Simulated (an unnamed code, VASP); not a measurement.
## Si3Cl: VASP beside the unnamed code

INCAR

```
SYSTEM = Si3Cl
  ALGO = Normal
  EDIFF = 1E-7
  EDIFFG = -0.04
  ENCUT = 500
  GGA = PE
  GGA_COMPAT = .FALSE.
  IBRION = 2
  ISIF = 3
  ISMEAR = 0
  LASPH = .TRUE.
  LCHARG = .FALSE.
  LREAL = .FALSE.
  LWAVE = .FALSE.
  NELM = 120
  NELMIN = 4
  NSW = 90
  PREC = Accurate
  SIGMA = 0.1
```

KPOINTS

```
k-points
0
G
  4 4 4
  0 0 0
```

Contents of POSCAR:

```
Si3Cl
1.0
    0.0000000000      3.4287576427      3.4287576427
    3.4287576427      0.0000000000      3.4287576427
    3.4287576427      3.4287576427      0.0000000000
Si Cl
3 1
Direct
    0.5000000000      0.5000000000      0.5000000000
    0.2500000000      0.2500000000      0.2500000000
    0.7500000000      0.7500000000      0.7500000000
    0.0000000000      0.0000000000      0.0000000000
```

Input for the unnamed code:

```yaml
crystal:
  lattice:
    - [0.0, 3.4287576427, 3.4287576427]
    - [3.4287576427, 0.0, 3.4287576427]
    - [3.4287576427, 3.4287576427, 0.0]
  atoms:
    - { symbol: Si, position: [0.5, 0.5, 0.5] }
    - { symbol: Si, position: [0.25, 0.25, 0.25] }
    - { symbol: Si, position: [0.75, 0.75, 0.75] }
    - { symbol: Cl, position: [0.0, 0.0, 0.0] }
basis:
  ecutwfc: 420
kpoints:
  mp_grid: { grid: [4, 4, 4] }
hamiltonian:
  xc: pbe
scf:
  occupations: { method: gaussian, width: 0.1 }
  lower_state_search: "off"
output:
  forces: true
  stress: true
  eigenvalues: true
relax:
  adjacent_minimum: "off"
  f_tol: 0.04
  max_steps: 70
  cell: { stress_tol: 0.4 }
```

Alike in both runs: task relaxation of cell and atoms; functional PBE; k mesh 4 × 4 × 4; occupations gaussian, width 0.1 eV; no spin polarisation.

|  | VASP | unnamed code |
| --- | --- | --- |
| version | VASP 6.6.1 | unnamed code |
| potentials or method | VASP PAW PBE potentials, release 64 (Si, Cl) | scalar-relativistic, plane waves, PAW |
| plane-wave cutoff (eV) | 500 | 420 |
| valence electrons in the cell | 19 | 19 |

|  | VASP | unnamed code | unnamed code less VASP |
| --- | --- | --- | --- |
| gap on the k mesh at the Fermi level, each at its own relaxed structure (eV) | none | none | - |
| relaxed volume (Å³/atom) | 16.01 | 16.03 | +0.017 |
| relaxed length of the cell vector where the two differ most in proportion (Å) | 4.491 | 4.493 | +0.0016 |

A gap of «none» marks a metal or a gap that the smearing closes.

The k mesh is coarse, so the values compare programs but aren't converged. Noted on VASP's run: the volume moved by over 15 %; too few bands were computed for a metal, which may touch its energy and stress.

Cost of the runs:

- unnamed code: 2.9 s of wall time on 1 thread of an Intel Xeon 6975P-C (Granite Rapids), started by `dft run input.yaml --threads 1 --pin off --max-ram 2560MiB --backend cpu --events-out ev --progress --plain --runs-dir out`.

Each run was timed once on a host shared with other jobs, which can slow it. The unnamed code's time covers its whole relaxation, of 6 steps. The unnamed code was a development build. These times show the scale of the cost.

Follow-up:

The output of the VASP run above holds a warning:

```
Your highest band is occupied at some k-points! Unless you are
performing a calculation for an insulator or semiconductor, without
unoccupied bands, you have included TOO FEW BANDS!! Please increase
the parameter NBANDS in file INCAR to ensure that the highest band
is unoccupied at all k-points. It is always recommended to include
a few unoccupied bands to accelerate the convergence of
molecular-dynamics runs (even for insulators or semiconductors),
since the presence of unoccupied bands improves wavefunction
prediction and helps to suppress 'band-crossings'.
```

With 13 bands the highest one wasn't always empty. A run without an empty band can't tell whether further states should be occupied, and if they should, its results are off.

So the calculation was run again with this line in the INCAR, all else as before:

```
NBANDS = 19
```

The warning no longer appears.

|  | first run | second run |
| --- | --- | --- |
| relaxed volume per atom (Å³) | 16.01 | 16.01 |
| relaxed length of the first cell vector (Å) | 4.491 | 4.491 |

Here the values hardly move, which could only be known by checking.

Both runs used VASP 6.6.1, the later one in a build with local bug fixes.
